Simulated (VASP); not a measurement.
# LuPd in VASP: further runs, part 2 of 2

VASP 6.6.1.

**3. Single point, PBEsol**

This run uses another cell than the first one, of 44.09 Å³/atom, 1.360 times its volume.

INCAR

```
ALGO = Normal ; DIPOL = 0.5 0.5 0.500
EDIFF = 1E-6 ; ENCUT = 520
GGA = PS ; IDIPOL = 3
ISIF = 2 ; ISMEAR = -1
LASPH = True ; LCHARG = False
LDIPOL = True ; LREAL = False
LWAVE = False ; NBANDS = 43
NELM = 60 ; PREC = Accurate
SIGMA = 0.1
```

KPOINTS

```
k-points
0
Gamma
  5 5 1
```

POSCAR

```
LuPd
1.0
    3.4150000000      0.0000000000      0.0000000000
    0.0000000000      3.4150000000      0.0000000000
    0.0000000000      0.0000000000     15.1225000000
Lu Pd
2 2
Direct
    0.0000000000      0.0000000000      0.3306331625
    0.0000000000      0.0000000000      0.5564556125
    0.5000000000      0.5000000000      0.4435443875
    0.5000000000      0.5000000000      0.6693668375
```

Potentials or basis: VASP PAW PBE potentials, release 64 (Lu, Pd).

Launch:

```sh
> cat potpaw_PBE.64/Lu/POTCAR potpaw_PBE.64/Pd/POTCAR > POTCAR
> mpirun -np 1 vasp_std > vasp.out
```

OUTCAR:

```text
EDIFF = 1E-6
   ENCUT = 520
   GGA = PS
   ISIF = 2
   ISMEAR = -1
   LASPH = True
   LREAL = False
   NELM = 60
   PREC = Accurate

 ion  position               nearest neighbor table
   1  0.000  0.000  0.331-   3 2.96   3 2.96   3 2.96   3 2.96   2 3.42
   2  0.000  0.000  0.556-   4 2.96   4 2.96   4 2.96   4 2.96   3 2.96   3 2.96   3 2.96   3 2.96
                             1 3.42
   3  0.500  0.500  0.444-   1 2.96   1 2.96   1 2.96   1 2.96   2 2.96   2 2.96   2 2.96   2 2.96
                             4 3.42
   4  0.500  0.500  0.669-   2 2.96   2 2.96   2 2.96   2 2.96   3 3.42

  LATTYP: Found a simple tetragonal cell.
 ALAT       =     3.4150000000
 C/A-ratio  =     4.4282576867

[... 459 lines left out ...]
  -------------------------------------------------------------------------------------
  Total       -3.7776106     -3.7776106     -3.5943973      0.0000000      0.0000000     -0.0000000
  in kB      -34.3180628    -34.3180628    -32.6536437      0.0000000      0.0000000     -0.0000000
  external PRESSURE =     -33.7632565 kB  Pullay stress =       0.0000000 kB

 VOLUME and BASIS-vectors are now :
 -----------------------------------------------------------------------------
  energy-cutoff  :      520.00
  volume of cell :      176.36
      direct lattice vectors                 reciprocal lattice vectors
     3.415000000  0.000000000  0.000000000     0.292825769  0.000000000  0.000000000
     0.000000000  3.415000000  0.000000000     0.000000000  0.292825769  0.000000000
     0.000000000  0.000000000 15.122500000     0.000000000  0.000000000  0.066126633

 POSITION                                       TOTAL-FORCE (eV/Angst)
 -----------------------------------------------------------------------------------
      0.00000      0.00000      5.00000         0.000000      0.000000      0.658395
      0.00000      0.00000      8.41500        -0.000000      0.000000      1.268413
      1.70750      1.70750      6.70750         0.000000     -0.000000     -0.591663
      1.70750      1.70750     10.12250         0.000000     -0.000000     -1.335144
 -----------------------------------------------------------------------------------
    total drift:                               -0.000000      0.000000     -0.001050

  FREE ENERGIE OF THE ION-ELECTRON SYSTEM (eV)
  ---------------------------------------------------
  free  energy   TOTEN  =       -22.6739520842 eV

  energy  without entropy=      -22.5862594129  energy(sigma->0) =      -22.63010575

 vacuum level on the upper side and lower side of the slab         4.410         3.100
```

OSZICAR:

```text
N       E                     dE             d eps       ncg     rms          rms(c)
DAV:   1     0.668815539920E+03    0.66882E+03   -0.28329E+04   719   0.480E+03
DAV:   2     0.829728202174E+02   -0.58584E+03   -0.55865E+03   620   0.827E+02
DAV:   3    -0.112731650236E+02   -0.94246E+02   -0.89626E+02   590   0.184E+02
[... 13 lines left out ...]
DAV:  17    -0.226738574998E+02   -0.33856E-03   -0.14903E-04   645   0.519E-02    0.131E-02
DAV:  18    -0.226739186432E+02   -0.61143E-04   -0.34876E-05   621   0.280E-02    0.612E-03
DAV:  19    -0.226739502486E+02   -0.31605E-04   -0.17557E-05   546   0.191E-02    0.194E-03
DAV:  20    -0.226739515509E+02   -0.13023E-05   -0.23154E-06   402   0.947E-03    0.163E-03
DAV:  21    -0.226739520842E+02   -0.53334E-06   -0.50730E-07   365   0.405E-03
   1 F= -.22673952E+02 E0= -.22630106E+02  d E =-.876927E-01
```

Wall time 1.7 min (1 thread of Intel Xeon Platinum 8375C at 2.90GHz (Ice Lake), shared host); peak memory 0.29 GiB.

Results:

```yaml
Free_energy: -22.6740 eV
Largest_force: 1.335 eV/Å
Band_gap_on_the_k_mesh: 0.07 eV, direct
```

Forces in eV/Å, atoms in the order of the input:
```
Lu   0.000  0.000  0.658
Lu   0.000  0.000  1.268
Pd   0.000  0.000 -0.592
Pd   0.000  0.000 -1.335
```

Caveat: the PAW data sets were made with another functional, which shifts forces and pressure a little; spin-orbit coupling is left out, which moves the levels of the heavy elements.

**4. Single point, PBEsol**

This run uses another cell than the first one, of 52.84 Å³/atom, 1.629 times its volume.

INCAR

```
SYSTEM = LuPd
ALGO     = Normal         ! electronic algorithm
DIPOL    = 0.5 0.5 0.500
EDIFF    = 1E-6           ! SCF threshold, eV
ENCUT    = 520            ! plane-wave cutoff, eV
GGA      = PS             ! functional
IDIPOL   = 3            
ISIF     = 2              ! what is computed and relaxed
ISMEAR   = -1             ! smearing method
LASPH    = .TRUE.         ! aspherical terms in the spheres
LCHARG   = .FALSE.        ! write CHGCAR
LDIPOL   = .TRUE.       
LREAL    = .FALSE.        ! projectors in reciprocal space
LWAVE    = .FALSE.        ! write WAVECAR
NBANDS   = 43             ! bands
NELM     = 80             ! most SCF steps
PREC     = Accurate       ! precision mode
SIGMA    = 0.1            ! smearing width, eV
```

KPOINTS

```
k-points
0
G
  5 5 1
  0 0 0
```

POSCAR

```
LuPd
1.0
    3.4150000000      0.0000000000      0.0000000000
    0.0000000000      3.4150000000      0.0000000000
    0.0000000000      0.0000000000     18.1225000000
Lu Pd
2 2
Direct
    0.0000000000      0.0000000000      0.3586701614
    0.0000000000      0.0000000000      0.5471099462
    0.5000000000      0.5000000000      0.4528900538
    0.5000000000      0.5000000000      0.6413298386
```

Launch:

```sh
> cat potpaw_PBE.64/Lu/POTCAR potpaw_PBE.64/Pd/POTCAR > POTCAR
> mpirun -np 1 vasp_std > vasp.out
```

Run time: 3 min. Hardware: 1 thread of Intel Xeon Platinum 8375C at 2.90GHz (Ice Lake), shared host; peak memory 0.34 GiB.

It converged, with:

| Quantity | Value |
| --- | --- |
| Free energy | -22.6733 eV |
| Largest force | 1.336 eV/Å |
| Band gap on the k mesh | 0.07 eV, direct |

Forces in eV/Å, atoms in the order of the input:
```
Lu   0.000  0.000  0.659
Lu   0.000  0.000  1.269
Pd   0.000  0.000 -0.592
Pd   0.000  0.000 -1.336
```

Levels at points of the mesh, in eV from the valence-band top:
```
           k point  band 31  band 32  band 33  band 34  band 35  band 36  band 37  band 38  band 39  band 40
(0.00, 0.00, 0.00)    -2.59    -1.57    -1.57    -1.32    -0.59     0.30     0.33     1.44     1.63     2.93
```

Caveat: the PAW data sets were made with another functional, which shifts forces and pressure a little; spin-orbit coupling is left out, which moves the levels of the heavy elements.

**5. Overview**

| cell | gap on the mesh (eV) | largest force (eV/Å) |
| --- | --- | --- |
| a = 3.415, b = 3.415, c = 11.123 Å, 4 atoms | 0.06 | 1.30 |
| a = 3.415, b = 3.415, c = 15.123 Å, 4 atoms | 0.07 | 1.34 |
| a = 3.415, b = 3.415, c = 18.122 Å, 4 atoms | 0.07 | 1.34 |

Alike in all rows: task single point; level PBEsol; potentials or basis VASP PAW PBE potentials, release 64 (Lu, Pd); no spin polarisation; k mesh 5 × 5 × 1; cutoff (eV) 520; smearing fermi-dirac 0.1 eV.

Caveats: the PAW data sets were made with another functional, which shifts forces and pressure a little; spin-orbit coupling is left out, which moves the levels of the heavy elements.

Absolute energies hang on the potentials; compare differences alone.

A closer look at the VASP input:

There is a warning in the output of one of the VASP runs behind these results (LuPd, PBEsol, 5×5×1 mesh; its input isn't in this part, but step 5 uses its results):

```
The minimum charge density times volume of the cell along the axis
of the dipole correction is larger 1E-1, which could mean that your
workfunction is not accurate as there is no field free region in
your cell. Please consider either increasing the size of your cell
along the dipole correction (vacuum dimension) or perhaps
increasing the precision of your calculation.
```

The vacuum is too thin. The density hasn't died away where the dipole correction puts its step in the potential, so the correction isn't reliable.

The run was repeated with 8 Å more vacuum around the slab, and nothing else changed.

The warning no longer appears.

|  | first run | second run |
| --- | --- | --- |
| dipole moment along the normal (e·Å) | 0.116 | 0.066 |
| gap on the k mesh (eV) | 0.06 | 0.07 |
| energy per atom, σ → 0 (eV) | -5.6757 | -5.6574 |
| largest force on an atom, counting any that are held fixed (eV/Å) | 1.302 | 1.336 |

With the change the energy per atom rises by 0.0183 eV and the dipole moment falls by 0.050 e·Å. As far as this setting goes, the second run's values are the better ones. The other settings are as before, and weren't tested. The second run is a new one, and none of those above.

Both runs used VASP 6.6.1, the later one in a build with local bug fixes that don't change this comparison. The second took 93 s on one core of an Intel Xeon 6975P-C, on a shared host.
